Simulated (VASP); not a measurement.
Here is a VASP 6.6.1 calculation.

The input INCAR:

```
PREC = Accurate
ENCUT = 600
EDIFF = 1E-6
ISMEAR = -1
SIGMA = 0.1
LREAL = False
LASPH = True
NELM = 60
ALGO = Normal
ISIF = 3
LWAVE = False
LCHARG = False
GGA = PS
IBRION = 2
NSW = 80
EDIFFG = -0.01
```

Contents of KPOINTS:

```
regular mesh
0
Gamma
  4 4 4
```

POSCAR

```
Te
1.0
    6.1330711348      0.0000000000      0.0000000000
    0.0000000000      6.1330711348      0.0000000000
    0.0000000000      0.0000000000      6.1330711348
Te
8
Direct
    0.0000000000      0.0000000000      0.0000000000
    0.5000000000      0.5000000000      0.5000000000
    0.2500000000      0.0000000000      0.5000000000
    0.7500000000      0.0000000000      0.5000000000
    0.5000000000      0.2500000000      0.0000000000
    0.5000000000      0.7500000000      0.0000000000
    0.0000000000      0.5000000000      0.2500000000
    0.0000000000      0.5000000000      0.7500000000
```

Potentials or basis: VASP PAW PBE potentials, release 64 (Te).

Run with:

```bash
$ cat potpaw_PBE.64/Te/POTCAR > POTCAR
$ mpirun -np 1 vasp_std > vasp.out
```

What does it give for the relaxed cell?

a = 6.046 Å, b = 6.046 Å, c = 6.046 Å, α = 90.00°, β = 90.00°, γ = 90.00°.

Predict the space group after relaxing (to 0.1 Å).

Pm-3n (No. 223).

Predict the relaxed volume.

27.63 Å³/atom.

Final structure:
```yaml
crystal:
  lattice:
    - [6.04640, 0.00000, 0.00000]
    - [0.00000, 6.04640, 0.00000]
    - [0.00000, 0.00000, 6.04640]
  atoms:
    - { symbol: Te, position: [0.00000, 0.00000, 0.00000] }
    - { symbol: Te, position: [0.50000, 0.50000, 0.50000] }
    - { symbol: Te, position: [0.25000, 0.00000, 0.50000] }
    - { symbol: Te, position: [0.75000, 0.00000, 0.50000] }
    - { symbol: Te, position: [0.50000, 0.25000, 0.00000] }
    - { symbol: Te, position: [0.50000, 0.75000, 0.00000] }
    - { symbol: Te, position: [0.00000, 0.50000, 0.25000] }
    - { symbol: Te, position: [0.00000, 0.50000, 0.75000] }
```

Caveat: the highest band isn't always empty, so the run may have too few bands; the PAW data sets were made with another functional, which shifts forces and pressure a little.

Time and hardware: the PBEsol cell relaxation behind this (8 atoms in its input) took 4.7 min (wall time) on one MPI rank of Intel Xeon 8259CL. The host was shared, so the time is rough.

Checking the settings:

The output of the VASP run above holds a warning:

```
Your highest band is occupied at some k-points! Unless you are
performing a calculation for an insulator or semiconductor, without
unoccupied bands, you have included TOO FEW BANDS!! Please increase
the parameter NBANDS in file INCAR to ensure that the highest band
is unoccupied at all k-points. It is always recommended to include
a few unoccupied bands to accelerate the convergence of
molecular-dynamics runs (even for insulators or semiconductors),
since the presence of unoccupied bands improves wavefunction
prediction and helps to suppress 'band-crossings'.
```

With 29 bands the highest one wasn't always empty. A run without an empty band can't tell whether further states should be occupied, and if they should, its results are off.

So the calculation was run again with this line in the INCAR, all else as before:

```
NBANDS = 41
```

The warning no longer appears.

|  | first run | second run |
| --- | --- | --- |
| energy per atom, σ → 0 (eV) | -3.1262 | -3.1309 |
| relaxed volume per atom (Å³) | 27.63 | 27.60 |
| relaxed length of the first cell vector (Å) | 6.046 | 6.044 |

With the change the energy per atom falls by 0.0047 eV. As far as this setting goes, the second run's values are the better ones. The other settings and the input cell are as before, and weren't tested.

Both runs used VASP 6.6.1, the later one in a build with local bug fixes that don't change this comparison. The second took 242 s on one core of an Intel Xeon Platinum 8375C, on a shared host.
